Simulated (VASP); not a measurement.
# Al6O (P-3m1) in VASP: a series of runs, part 2 of 2

VASP 6.6.1. Earlier steps stand in the parts before.

## Step 4: Relaxation of cell and atoms, PBE

This run uses another cell than the first one, of 13.97 Å³/atom.

INCAR reads:

```
PREC = Accurate
ENCUT = 600
EDIFF = 1E-6
ISMEAR = 0
SIGMA = 0.2
LREAL = F
LASPH = T
NELM = 80
ALGO = Normal
ISIF = 3
LWAVE = F
LCHARG = F
GGA = PE
IBRION = 2
NSW = 36
EDIFFG = -0.08
```

KPOINTS reads:

```
Automatic mesh
0
Gamma
  6 6 2
```

POSCAR reads:

```
Al6O
1.0
    2.8600000000      0.0000000000      0.0000000000
   -1.4300000000      2.4768326500      0.0000000000
    0.0000000000      0.0000000000     13.8000000000
Al O
6 1
Direct
    0.6666666700      0.3333333300      0.4160000000
    0.3333333300      0.6666666700      0.5840000000
    0.6666666700      0.3333333300      0.9230000000
    0.3333333300      0.6666666700      0.0770000000
    0.0000000000      0.0000000000      0.2460000000
    0.0000000000      0.0000000000      0.7540000000
    0.0000000000      0.0000000000      0.0000000000
```

Potentials or basis: VASP PAW PBE potentials, release 64 (Al, O).

On the command line:

```bash
$ cat potpaw_PBE.64/Al/POTCAR potpaw_PBE.64/O/POTCAR > POTCAR
$ mpirun -np 1 vasp_std > vasp.out
```

OUTCAR:

```text
PREC = Accurate
   ENCUT = 600
   EDIFF = 1E-6
   ISMEAR = 0
   LREAL = F
   LASPH = T
   NELM = 80
   ISIF = 3
   GGA = PE
   IBRION = 2
   NSW = 36
   EDIFFG = -0.08

 ion  position               nearest neighbor table
   1  0.667  0.333  0.416-   2 2.85   2 2.85   2 2.85   5 2.87   5 2.87   5 2.87
   2  0.333  0.667  0.584-   1 2.85   1 2.85   1 2.85   6 2.87   6 2.87   6 2.87
   3  0.667  0.333  0.923-   7 1.96   7 1.96   7 1.96   4 2.69   4 2.69   4 2.69   6 2.86   6 2.86
                             6 2.86
   4  0.333  0.667  0.077-   7 1.96   7 1.96   7 1.96   3 2.69   3 2.69   3 2.69   5 2.86   5 2.86
                             5 2.86
   5  0.000  0.000  0.246-   4 2.86   4 2.86   4 2.86   1 2.87   1 2.87   1 2.87
   6  0.000  0.000  0.754-   3 2.86   3 2.86   3 2.86   2 2.87   2 2.87   2 2.87
   7  0.000  0.000  0.000-   3 1.96   4 1.96   4 1.96   3 1.96   3 1.96   4 1.96

  LATTYP: Found a hexagonal cell.
 ALAT       =     2.8600000000
 C/A-ratio  =     4.8251748252

[... 301 lines left out ...]

[... ionic steps 4 to 9 ...]

--------------------------------------- Ionic step       10  -------------------------------------------

 number of electron      24.0000000 magnetization

------------------------ aborting loop because EDIFF is reached ----------------------------------------
[... 77 lines left out ...]
--------------------------------------- Ionic step       12  -------------------------------------------

 number of electron      24.0000003 magnetization

 Free energy of the ion-electron system (eV)
  ---------------------------------------------------
  ext. energy  EPLUGINS =         0.00000000
  ---------------------------------------------------
  free energy    TOTEN  =       -30.53668664 eV

  energy without entropy =      -30.50570081  energy(sigma->0) =      -30.52119372

 E-fermi :   8.4998     XC(G=0): -10.4712

 val. band max:        8.4016028441   @ k =   0.3333  -0.0000   0.0000
 cond. band min:       8.5078349874   @ k =   0.5000   0.0000   0.5000
 fundamental gap:      0.1062321433
 Fermi energy:         8.4998387281

 k-point     1 :       0.0000    0.0000    0.0000
  band No.  band energies     occupation
      1     -13.0363      2.00000
      2      -2.5739      2.00000
      3      -2.5532      2.00000
      4      -1.0753      2.00000
      5      -1.0182      2.00000
      6       1.6944      2.00000
[... 289 lines left out ...]
  FREE ENERGIE OF THE ION-ELECTRON SYSTEM (eV)
  ---------------------------------------------------
  free  energy   TOTEN  =       -30.5366866351 eV

  energy  without entropy=      -30.5057008114  energy(sigma->0) =      -30.52119372

 reached required accuracy - stopping structural energy minimisation
```

CONTCAR:

```text
Al6O
   1.00000000000000
     2.8340440502522437    0.0000000000000001   -0.0000000000000000
    -1.4170220251261219    2.4543541383141800   -0.0000000000000000
     0.0000000000000000   -0.0000000000000000   14.5915183454495772
  Al              O
     6     1
Direct
     0.6666666699999979    0.3333333300000021    0.4201791962916326
     0.3333333300000021    0.6666666699999979    0.5798208037083674
     0.6666666699999979    0.3333333300000021    0.9011755163378803
     0.3333333300000021    0.6666666699999979    0.0988244836621198
     1.0000000000000000    0.0000000000000000    0.2581792784066794
     0.0000000000000000    1.0000000000000000    0.7418207215933207
     0.0000000000000000    0.0000000000000000    0.0000000000000000

  0.00000000E+00  0.00000000E+00  0.00000000E+00
  0.00000000E+00  0.00000000E+00  0.00000000E+00
  0.00000000E+00  0.00000000E+00  0.00000000E+00
  0.00000000E+00  0.00000000E+00  0.00000000E+00
  0.00000000E+00  0.00000000E+00  0.00000000E+00
  0.00000000E+00  0.00000000E+00  0.00000000E+00
  0.00000000E+00  0.00000000E+00  0.00000000E+00
```

It took 92 s on 1 thread of Intel Xeon 6975P-C (Granite Rapids), shared host; peak memory 0.24 GiB.

Results:

| Quantity | Value |
| --- | --- |
| Free energy | -30.5367 eV |
| Relaxed volume | 14.50 Å³/atom |
| Relaxed cell | a = 2.834 Å, b = 2.834 Å, c = 14.592 Å, α = 90.00°, β = 90.00°, γ = 120.00° |
| Space group after relaxing (to 0.1 Å) | P-3m1 (No. 164) |
| Energy gained by relaxing | 294.9 meV/atom |
| Ionic steps | 12 |
| Pressure after relaxing | 0.0 GPa |
| Largest force after relaxing | 0.023 eV/Å |

Forces on the atoms (eV/Å):
```
Al   0.000  0.000  0.007
Al   0.000  0.000 -0.007
Al   0.000  0.000  0.023
Al   0.000  0.000 -0.023
Al   0.000  0.000 -0.001
Al   0.000  0.000  0.001
O    0.000  0.000  0.000
```

Step by step:
```tsv
step	energy change (eV)	largest force (eV/Å)	pressure (GPa)	volume (Å³)
1	0.0000	5.3766	12.10	97.76
2	-1.6461	0.5335	-6.96	113.41
3	-1.6990	0.7708	-5.17	110.99
4	-1.6995	0.8544	-4.95	110.72
5	-1.9382	0.6210	-1.95	104.80
6	-1.9537	0.6767	-0.76	103.08
7	-2.0015	0.4405	0.60	101.47
8	-2.0102	0.2807	1.62	100.42
9	-2.0427	0.2608	0.14	101.74
10	-2.0480	0.2667	-0.69	102.55
11	-2.0619	0.1150	-0.24	101.89
12	-2.0644	0.0231	0.04	101.49
```

Final structure:
```
Al O
1.0
     2.83404    0.00000    0.00000
    -1.41702    2.45435    0.00000
     0.00000    0.00000   14.59152
Al O
6 1
Direct
  0.66667 0.33333 0.42018
  0.33333 0.66667 0.57982
  0.66667 0.33333 0.90118
  0.33333 0.66667 0.09882
  0.00000 0.00000 0.25818
  0.00000 0.00000 0.74182
  0.00000 0.00000 0.00000
```

Levels at points of the mesh, in eV from the Fermi level:
```csv
k point,band 9,band 10,band 11,band 12,band 13,band 14,band 15,band 16
"(0.00, 0.00, 0.00)",-4.27,-2.88,-2.38,1.84,1.95,5.91,6.92,10.83
"(0.50, 0.00, 0.00)",-3.65,-3.55,-2.49,-1.90,-0.63,-0.36,0.61,2.28
"(0.00, 0.00, 0.50)",-4.27,-4.27,-0.60,-0.13,3.86,4.34,8.46,9.56
"(0.50, 0.00, 0.50)",-3.85,-3.02,-2.71,-1.74,-1.27,0.01,1.31,1.67
```

Caveat: the k points lie up to 0.43 Å⁻¹ apart in the final cell; the highest band isn't always empty, so the run may have too few bands.

## Step 5: Summary

| task | cell | k mesh | cutoff (eV) | smearing | gap on the mesh (eV) | pressure (GPa) | largest force (eV/Å) |
| --- | --- | --- | --- | --- | --- | --- | --- |
| single point | a = 2.832, b = 2.832, c = 14.581 Å, angles 90.0, 90.0, 120.0°, 7 atoms, atomic positions A | 6 × 6 × 2 | 520 | gaussian 0.2 eV | none | 0.3 | 0.05 |
| single point | a = 2.854, b = 2.854, c = 14.415 Å, angles 90.0, 90.0, 120.0°, 7 atoms, atomic positions B | 12 × 12 × 2 | 520 | gaussian 0.1 eV | none | 0.0 | - |
| relaxation of cell and atoms | relaxed from a = 2.860, b = 2.860, c = 13.800 Å, angles 90.0, 90.0, 120.0°, 7 atoms, atomic positions C | 6 × 6 × 2 | 600 | gaussian 0.2 eV | - | 0.0 | 0.02 |

Alike in all rows: level PBE; potentials or basis VASP PAW PBE potentials, release 64 (Al, O); no spin polarisation.

Caveats: some runs use coarse meshes; the highest band isn't always empty, so the run may have too few bands (at least some runs).

Total energies depend on the potentials used, so only differences within one code and one set of settings carry meaning.

The gap in the log of VASP goes by the Fermi energy; the results here count the filled bands.

A closer look at the VASP input:

The output of one of the VASP runs behind these results (Al6O, PBE, 6×6×2 mesh) holds a warning:

```
Your highest band is occupied at some k-points! Unless you are
performing a calculation for an insulator or semiconductor, without
unoccupied bands, you have included TOO FEW BANDS!! Please increase
the parameter NBANDS in file INCAR to ensure that the highest band
is unoccupied at all k-points. It is always recommended to include
a few unoccupied bands to accelerate the convergence of
molecular-dynamics runs (even for insulators or semiconductors),
since the presence of unoccupied bands improves wavefunction
prediction and helps to suppress 'band-crossings'.
```

With 16 bands the highest one wasn't always empty. A run without an empty band can't tell whether further states should be occupied, and if they should, its results are off.

So the calculation was run again with this line in the INCAR, and nothing else changed:

```
NBANDS = 23
```

The warning no longer appears.

|  | first run | second run |
| --- | --- | --- |
| energy per atom, σ → 0 (eV) | -4.3602 | -4.3602 |
| relaxed volume per atom (Å³) | 14.50 | 14.50 |
| relaxed length of the first cell vector (Å) | 2.834 | 2.834 |
| relaxed length of the third cell vector (Å) | 14.592 | 14.588 |

Here the values hardly move, which could only be known by checking.

Both runs used VASP 6.6.1, the later one in a build with local bug fixes. The second took 209 s on one core of an Intel Xeon 6975P-C, on a shared host.
